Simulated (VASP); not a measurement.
# Ir (P6_3/mmc) in VASP: notebook

Runs on Ir. Level: PBE. Tasks: relaxation of cell and atoms, single point.

Everything below comes from runs of VASP 6.6.1. Logs are shortened: lines on timing, memory, paths and dates and some standing lists are left out, and cuts for length are marked.

### 1 The cell of the first run

The structure is hexagonal, space group P6_3/mmc (No. 194). Conventional cell: a = 4.311 Å, b = 4.311 Å, c = 4.759 Å, α = 90.00°, β = 90.00°, γ = 120.00°. Within 3.1 Å of Ir (site symmetry -6m2) lie 5 Ir at 2.38 to 2.49 Å. Within 3.3 Å of Ir (site symmetry -6m2) lie 3 Ir at 2.49 Å.

### 2 Relaxation of cell and atoms, PBE

Contents of INCAR:

```
  PREC = Accurate
  ENCUT = 600
  EDIFF = 1E-6
  ISMEAR = 0
  SIGMA = 0.1
  LREAL = False
  LASPH = True
  NELM = 80
  ALGO = Normal
  ISIF = 3
  LWAVE = False
  LCHARG = False
  GGA = PE
  IBRION = 2
  NSW = 90
  EDIFFG = -0.04
```

Contents of KPOINTS:

```
Automatic mesh
0
Gamma
  6 6 4
```

Contents of POSCAR:

```
Ir
1.0
    4.3112521282      0.0000000000      0.0000000000
   -2.1556260641      3.7336538651      0.0000000000
    0.0000000000      0.0000000000      4.7593750757
Ir
4
Direct
    0.0000000000      0.0000000000      0.2500000000
    0.0000000000      0.0000000000      0.7500000000
    0.3333333333      0.6666666667      0.7500000000
    0.6666666667      0.3333333333      0.2500000000
```

Potentials or basis: VASP PAW PBE potentials, release 64 (Ir).

On the command line:

```sh
cat potpaw_PBE.64/Ir/POTCAR > POTCAR
mpirun -np 1 vasp_std > vasp.out
```

OUTCAR:

```text
PREC = Accurate
   ENCUT = 600
   EDIFF = 1E-6
   ISMEAR = 0
   LREAL = False
   LASPH = True
   NELM = 80
   ISIF = 3
   GGA = PE
   IBRION = 2
   NSW = 90
   EDIFFG = -0.04

 ion  position               nearest neighbor table
   1  0.000  0.000  0.250-   2 2.38   2 2.38   4 2.49   4 2.49   4 2.49
   2  0.000  0.000  0.750-   1 2.38   1 2.38   3 2.49   3 2.49   3 2.49
   3  0.333  0.667  0.750-   2 2.49   2 2.49   2 2.49
   4  0.667  0.333  0.250-   1 2.49   1 2.49   1 2.49

  LATTYP: Found a hexagonal cell.
 ALAT       =     4.3112521282
 C/A-ratio  =     1.1039426445

  Lattice vectors:

 A1 = (   4.3112521282,   0.0000000000,   0.0000000000)
 A2 = (  -2.1556260641,   3.7336538651,   0.0000000000)
 A3 = (   0.0000000000,   0.0000000000,   4.7593750757)

Analysis of symmetry for initial positions (statically):
=====================================================================
 Subroutine PRICEL returns:
 Original cell was already a primitive cell.

 Routine SETGRP: Setting up the symmetry group for a
 hexagonal supercell.

 Subroutine GETGRP returns: Found 24 space group operations
 (whereof 12 operations were pure point group operations)
 out of a pool of 24 trial point group operations.

The static configuration has the point symmetry D_3d.
 The point group associated with its full space group is D_6h.

Analysis of symmetry for dynamics (positions and initial velocities):
=====================================================================
 Subroutine PRICEL returns:
 Original cell was already a primitive cell.

 Routine SETGRP: Setting up the symmetry group for a
 hexagonal supercell.

 Subroutine GETGRP returns: Found 24 space group operations
 (whereof 12 operations were pure point group operations)
 out of a pool of 24 trial point group operations.

The dynamic configuration has the point symmetry D_3d.
 The point group associated with its full space group is D_6h.

 Subroutine INISYM returns: Found 24 space group operations
 (whereof 12 operations are pure point group operations),
 and found     1 'primitive' translations

----------------------------------------------------------------------------------------

                                     Primitive cell

  volume of cell :      76.6103

  direct lattice vectors                    reciprocal lattice vectors
     4.311252128  0.000000000  0.000000000     0.231951176  0.133917074  0.000000000
    -2.155626064  3.733653865  0.000000000     0.000000000  0.267834147  0.000000000
     0.000000000  0.000000000  4.759375076     0.000000000  0.000000000  0.210111618

  length of vectors
     4.311252128  4.311252128  4.759375076     0.267834147  0.267834147  0.210111618

  position of ions in fractional coordinates (direct lattice)
     0.000000000  0.000000000  0.250000000
     0.000000000  0.000000000  0.750000000
     0.333333333  0.666666667  0.750000000
     0.666666667  0.333333333  0.250000000

  ion indices of the primitive-cell ions
   primitive index   ion index
                 1           1
                 2           2
                 3           3
                 4           4

----------------------------------------------------------------------------------------

 KPOINTS: Automatic mesh

Automatic generation of k-mesh.
 Grid dimensions read from file:
 generate k-points for:    6    6    4

 Generating k-lattice:

  Cartesian coordinates                     Fractional coordinates (reciprocal lattice)
     0.038658529  0.022319512  0.000000000     0.166666667  0.000000000  0.000000000
     0.000000000  0.044639025  0.000000000     0.000000000  0.166666667  0.000000000
     0.000000000  0.000000000  0.052527905     0.000000000  0.000000000  0.250000000

  Length of vectors
     0.044639025  0.044639025  0.052527905

  Shift w.r.t. Gamma in fractional coordinates (k-lattice)
     0.000000000  0.000000000  0.000000000

 Subroutine IBZKPT returns following result:
 ===========================================

 Found     21 irreducible k-points:

 Following reciprocal coordinates:
            Coordinates               Weight
  0.000000  0.000000  0.000000      1.000000
  0.166667  0.000000  0.000000      6.000000
  0.333333  0.000000  0.000000      6.000000
  0.500000 -0.000000  0.000000      3.000000
  0.166667  0.166667  0.000000      6.000000
  0.333333  0.166667  0.000000     12.000000
[... 13 lines left out ...]
  0.333333  0.166667  0.500000     12.000000
  0.333333  0.333333  0.500000      2.000000
   k-points           NKPTS =     21   k-points in BZ     NKDIM =     21   number of bands    NBANDS=     22
   number of dos      NEDOS =    301   number of ions     NIONS =      4
   total plane-waves  NPLWV =  51840
   dimension x,y,z NGX =    36 NGY =   36 NGZ =   40
   dimension x,y,z NGXF=    72 NGYF=   72 NGZF=   80
   ions per type =               4
   NGX,Y,Z   is equivalent  to a cutoff of  13.88, 13.88, 13.97 a.u.
   NGXF,Y,Z  is equivalent  to a cutoff of  27.76, 27.76, 27.94 a.u.
 SYSTEM =  unknown system
   PREC   = accura    normal or accurate (medium, high low for compatibility)
   ISTART =      0    job   : 0-new  1-cont  2-samecut
   ICHARG =      2    charge: 1-file 2-atom 10-const
   ISPIN  =      1    spin polarized calculation?
   LNONCOLLINEAR =      F non collinear calculations
   LSORBIT =      F    spin-orbit coupling
   LASPH  =      T    aspherical Exc in radial PAW
   ENCUT  =  600.0 eV  44.10 Ry    6.64 a.u.   8.61  8.61  9.51*2*pi/ulx,y,z
   NELM   =     80;   NELMIN=  2; NELMDL= -5     # of ELM steps
   EDIFF  = 0.1E-05   stopping-criterion for ELM
   LREAL  =      F    real-space projection
   EDIFFG = -.4E-01   stopping-criterion for IOM
   NSW    =     90    number of steps for IOM
   IBRION =      2    ionic relax: 0-MD 1-quasi-New 2-CG
   NFREE  =      1    steps in history (QN), initial steepest desc. (CG)
   ISIF   =      3    stress and relaxation
   ISYM   =      2    0-nonsym 1-usesym 2-fastsym
   POTIM  = 0.5000    time-step for ionic-motion
   TEBEG  =    0.0;   TEEND  =   0.0 temperature during run
   PSTRESS=    0.0 pullay stress
   NELECT =      36.0000    total number of electrons
   NUPDOWN=      -1.0000    fix difference up-down
   EMIN   =  10.00;   EMAX   =-10.00  energy-range for DOS
   EFERMI =   0.00;   METHOD = LEGACY
   ISMEAR =     0;   SIGMA  =   0.10  broadening in eV -4-tet -1-fermi 0-gaus
   EFERMI_NEDOS =   21; number of points for ismear=-14 and -15
   IALGO  =     38    algorithm
   IMIX   =      4    mixing-type and parameters
     AMIX     =   0.40;   BMIX     =  1.00
     AMIX_MAG =   1.60;   BMIX_MAG =  1.00
  volume/ion in A,a.u.               =      19.15       129.25
  Fermi-wavevector in a.u.,A,eV,Ry     =   1.272760  2.405168 22.040324  1.619918
  Thomas-Fermi vector in A             =   2.405621
   LORBIT       =      0    0 simple, 1 ext, 2 COOP (PROOUT), +10 PAW based schemes
   GGA     = PE    functional components
   LHFCALC =     F    Hartree Fock is set to
   AEXX    =    0.0000 exact exchange contribution
   IVDW    =     0    specifies the selected vdW correction
   LEPSILON=     F    determine dielectric tensor
   LRPA    =     F    only Hartree local field effects (RPA)
 conjugate gradient relaxation of ions
 non-spin polarized calculation
 Gauss-broadening in eV      SIGMA  =   0.10
  energy-cutoff  :      600.00
  volume of cell :       76.61
 maximum number of plane-waves:      2581
 NGX is ok and might be reduce to    36
   NGX = 17   NGY = 17   NGZ = 19

--------------------------------------- Ionic step        1  -------------------------------------------

 number of electron      35.9999996 magnetization

 Free energy of the ion-electron system (eV)
  ---------------------------------------------------
  ext. energy  EPLUGINS =         0.00000000
  ---------------------------------------------------
  free energy    TOTEN  =       -29.53448447 eV

  energy without entropy =      -29.48040361  energy(sigma->0) =      -29.50744404

------------------------ aborting loop because EDIFF is reached ----------------------------------------

  FORCE on cell =-STRESS in cart. coord.  units (eV):
  Direction    XX          YY          ZZ          XY          YZ          ZX
  --------------------------------------------------------------------------------------
  -------------------------------------------------------------------------------------
  Total       -1.0994258     -1.0994258      2.8775699     -0.0000000     -0.0000000      0.0000000
  in kB      -22.9926539    -22.9926539     60.1795668     -0.0000000     -0.0000000      0.0000000
  external PRESSURE =       4.7314197 kB  Pullay stress =       0.0000000 kB

 VOLUME and BASIS-vectors are now :
 -----------------------------------------------------------------------------
  energy-cutoff  :      600.00
  volume of cell :       76.61
      direct lattice vectors                 reciprocal lattice vectors
     4.311252128  0.000000000  0.000000000     0.231951176  0.133917074  0.000000000
    -2.155626064  3.733653865  0.000000000     0.000000000  0.267834147  0.000000000
     0.000000000  0.000000000  4.759375076     0.000000000  0.000000000  0.210111618
[... 153 lines left out ...]
 POSITION                                       TOTAL-FORCE (eV/Angst)
 -----------------------------------------------------------------------------------
     -2.13911      3.70504      1.22173        -0.000000      0.000000      0.000000
     -2.13911      3.70504      3.66520         0.000000      0.000000      0.000000
     -0.00000      2.47003      3.66520        -0.000000      0.000000      0.000000
      2.13911      1.23501      1.22173         0.000000     -0.000000     -0.000000
 -----------------------------------------------------------------------------------
    total drift:                               -0.000000      0.000000     -0.000000

  FREE ENERGIE OF THE ION-ELECTRON SYSTEM (eV)
  ---------------------------------------------------
  free  energy   TOTEN  =       -29.5775304900 eV

  energy  without entropy=      -29.5219928597  energy(sigma->0) =      -29.54976167

--------------------------------------- Ionic step        6  -------------------------------------------

 number of electron      35.9999998 magnetization

 Free energy of the ion-electron system (eV)
  ---------------------------------------------------
  ext. energy  EPLUGINS =         0.00000000
  ---------------------------------------------------
  free energy    TOTEN  =       -29.57826395 eV

  energy without entropy =      -29.52290965  energy(sigma->0) =      -29.55058680

 E-fermi :   6.0786     XC(G=0): -11.9231

 val. band max:        6.0766360905   @ k =   0.3333   0.1667   0.0000
 cond. band min:       6.0804682380   @ k =   0.3333   0.1667   0.2500
 fundamental gap:      0.0038321475
 Fermi energy:         6.0786083541

 k-point     1 :       0.0000    0.0000    0.0000
  band No.  band energies     occupation
      1      -2.4633      2.00000
      2      -0.3176      2.00000
      3       0.6224      2.00000
      4       0.7838      2.00000
      5       0.7838      2.00000
      6       2.5218      2.00000
[... 14 lines left out ...]
     21       6.4325      0.00000
     22       6.6053      0.00000
[... 520 lines left out ...]
 POSITION                                       TOTAL-FORCE (eV/Angst)
 -----------------------------------------------------------------------------------
      0.00000      0.00000      1.22022        -0.000000     -0.000000     -0.000000
      0.00000      0.00000      3.66065        -0.000000      0.000000      0.000000
     -0.00000      2.46673      3.66065         0.000000      0.000000      0.000000
      2.13625      1.23337      1.22022        -0.000000     -0.000000     -0.000000
 -----------------------------------------------------------------------------------
    total drift:                               -0.000000      0.000000     -0.000000

  FREE ENERGIE OF THE ION-ELECTRON SYSTEM (eV)
  ---------------------------------------------------
  free  energy   TOTEN  =       -29.5782639493 eV

  energy  without entropy=      -29.5229096480  energy(sigma->0) =      -29.55058680

 reached required accuracy - stopping structural energy minimisation
```

Run time: 1.8 min. Hardware: 1 thread of Intel Xeon Platinum 8488C (Sapphire Rapids), shared host; peak memory 0.23 GiB.

What came out:

| Quantity | Value |
| --- | --- |
| Free energy | -29.5783 eV |
| Relaxed volume | 19.29 Å³/atom |
| Relaxed cell | a = 4.273 Å, b = 4.273 Å, c = 4.881 Å, α = 90.00°, β = 90.00°, γ = 120.00° |
| Space group after relaxing (to 0.05 Å) | P6_3/mmc (No. 194) |
| Energy gained by relaxing | 10.9 meV/atom |
| Ionic steps | 6 |
| Pressure after relaxing | 0.0 GPa |

The path:
```
step  energy change (eV)  largest force (eV/Å)  pressure (GPa)  volume (Å³)
   1              0.0000                0.0000            0.47        76.61
   2             -0.0393                0.0000            0.42        77.18
   3             -0.0437                0.0000            0.35        77.04
   4             -0.0436                0.0000            0.34        77.03
   5             -0.0430                0.0000           -0.77        77.46
   6             -0.0438                0.0000            0.02        77.16
```

Final structure:
```
Ir
1.0
     4.27251    0.00000    0.00000
    -2.13625    3.70010    0.00000
     0.00000    0.00000    4.88087
Ir
4
Direct
  0.00000 0.00000 0.25000
  0.00000 0.00000 0.75000
  0.33333 0.66667 0.75000
  0.66667 0.33333 0.25000
```

Levels at points of the mesh, in eV from the Fermi level:
```tsv
k point	band 15	band 16	band 17	band 18	band 19	band 20	band 21	band 22
(0.00, 0.00, 0.00)	-2.16	-1.35	-0.06	-0.06	0.06	0.35	0.35	0.53
(0.50, 0.00, 0.00)	-0.77	0.08	0.25	0.41	0.51	0.93	1.55	1.91
(0.00, 0.00, 0.50)	-1.98	-1.98	-0.89	-0.89	-0.50	-0.50	-0.50	-0.50
(0.50, 0.00, 0.50)	-0.32	-0.32	-0.15	-0.15	0.01	0.01	0.43	0.43
```

Caveat: the bands computed are all filled at some k points, so no gap is given; spin-orbit coupling is left out, which moves the levels of the heavy elements.

### 3 Single point, PBE

This run uses another cell than the first one, of 19.32 Å³/atom, 1.009 times its volume.

Contents of INCAR:

```
SYSTEM = Ir
PREC = Accurate ; ENCUT = 520
EDIFF = 1E-7 ; ISMEAR = 0
SIGMA = 0.1 ; LREAL = .False.
LASPH = .True. ; NELM = 60
ALGO = Fast ; ISIF = 2
LWAVE = .False. ; LCHARG = .True.
GGA = PE ; LELF = .True.
LVHAR = .True. ; NBANDS = 26
```

Contents of KPOINTS:

```
regular mesh
0
Gamma
  12 12 10
  0 0 0
```

Contents of POSCAR:

```
Ir
1.0
    4.2694695235      0.0000000000      0.0000000000
   -2.1347347617      3.6974690680      0.0000000000
    0.0000000000      0.0000000000      4.8942842678
Ir
4
Direct
    0.0000000000      0.0000000000      0.2500000000
    0.0000000000      0.0000000000      0.7500000000
    0.3333333333      0.6666666667      0.7500000000
    0.6666666667      0.3333333333      0.2500000000
```

Potentials or basis: VASP PAW PBE potentials, release 64 (Ir).

On the command line:

```sh
cat potpaw_PBE.64/Ir/POTCAR > POTCAR
mpirun -np 1 vasp_std > vasp.out
```

Wall time 2.1 min (1 thread of Intel Xeon Platinum 8488C (Sapphire Rapids), shared host); peak memory 0.31 GiB.

Results (log left out):

| Quantity | Value |
| --- | --- |
| Free energy | -29.5540 eV |
| Pressure | 0.0 GPa |
| Band gap on the k mesh | zero (band 18 reaches 6.46 eV, above the bottom of band 19 at 5.46 eV) |

Stress tensor (GPa, compression positive):
```
-0.05  0.00  0.00
 0.00 -0.05  0.00
 0.00  0.00  0.10
```

Levels at points of the mesh, in eV from the Fermi level:
| k point | band 14 | band 15 | band 16 | band 17 | band 18 | band 19 | band 20 | band 21 | band 22 | band 23 |
| --- | --- | --- | --- | --- | --- | --- | --- | --- | --- | --- |
| (0.00, 0.00, 0.00) | -2.19 | -2.19 | -1.36 | -0.06 | -0.06 | 0.04 | 0.34 | 0.34 | 0.52 | 5.65 |
| (0.50, 0.00, 0.00) | -0.83 | -0.75 | 0.05 | 0.24 | 0.39 | 0.50 | 0.93 | 1.55 | 1.92 | 2.07 |
| (0.00, 0.00, 0.50) | -1.99 | -1.99 | -1.99 | -0.88 | -0.88 | -0.50 | -0.50 | -0.50 | -0.50 | 7.85 |
| (0.50, 0.00, 0.50) | -1.70 | -0.33 | -0.33 | -0.14 | -0.14 | 0.00 | 0.00 | 0.42 | 0.42 | 2.29 |

Caveat: spin-orbit coupling is left out, which moves the levels of the heavy elements.

A second look at the settings:

The output of one of the VASP runs behind these results (Ir, PBE, 6×6×4 mesh) holds a warning:

```
Your highest band is occupied at some k-points! Unless you are
performing a calculation for an insulator or semiconductor, without
unoccupied bands, you have included TOO FEW BANDS!! Please increase
the parameter NBANDS in file INCAR to ensure that the highest band
is unoccupied at all k-points. It is always recommended to include
a few unoccupied bands to accelerate the convergence of
molecular-dynamics runs (even for insulators or semiconductors),
since the presence of unoccupied bands improves wavefunction
prediction and helps to suppress 'band-crossings'.
```

With 22 bands the highest one wasn't always empty. A run without an empty band can't tell whether further states should be occupied, and if they should, its results are off.

So the calculation was run again with this line in the INCAR, and nothing else changed:

```
NBANDS = 31
```

The warning no longer appears.

|  | first run | second run |
| --- | --- | --- |
| energy per atom, σ → 0 (eV) | -7.3876 | -7.3876 |
| relaxed volume per atom (Å³) | 19.29 | 19.29 |
| relaxed length of the first cell vector (Å) | 4.273 | 4.272 |
| relaxed length of the third cell vector (Å) | 4.881 | 4.881 |

Here the values hardly move, which could only be known by checking.

Both runs used VASP 6.6.1, the later one in a build with local bug fixes. The second took 134 s on one core of an Intel Xeon 6975P-C, on a shared host.
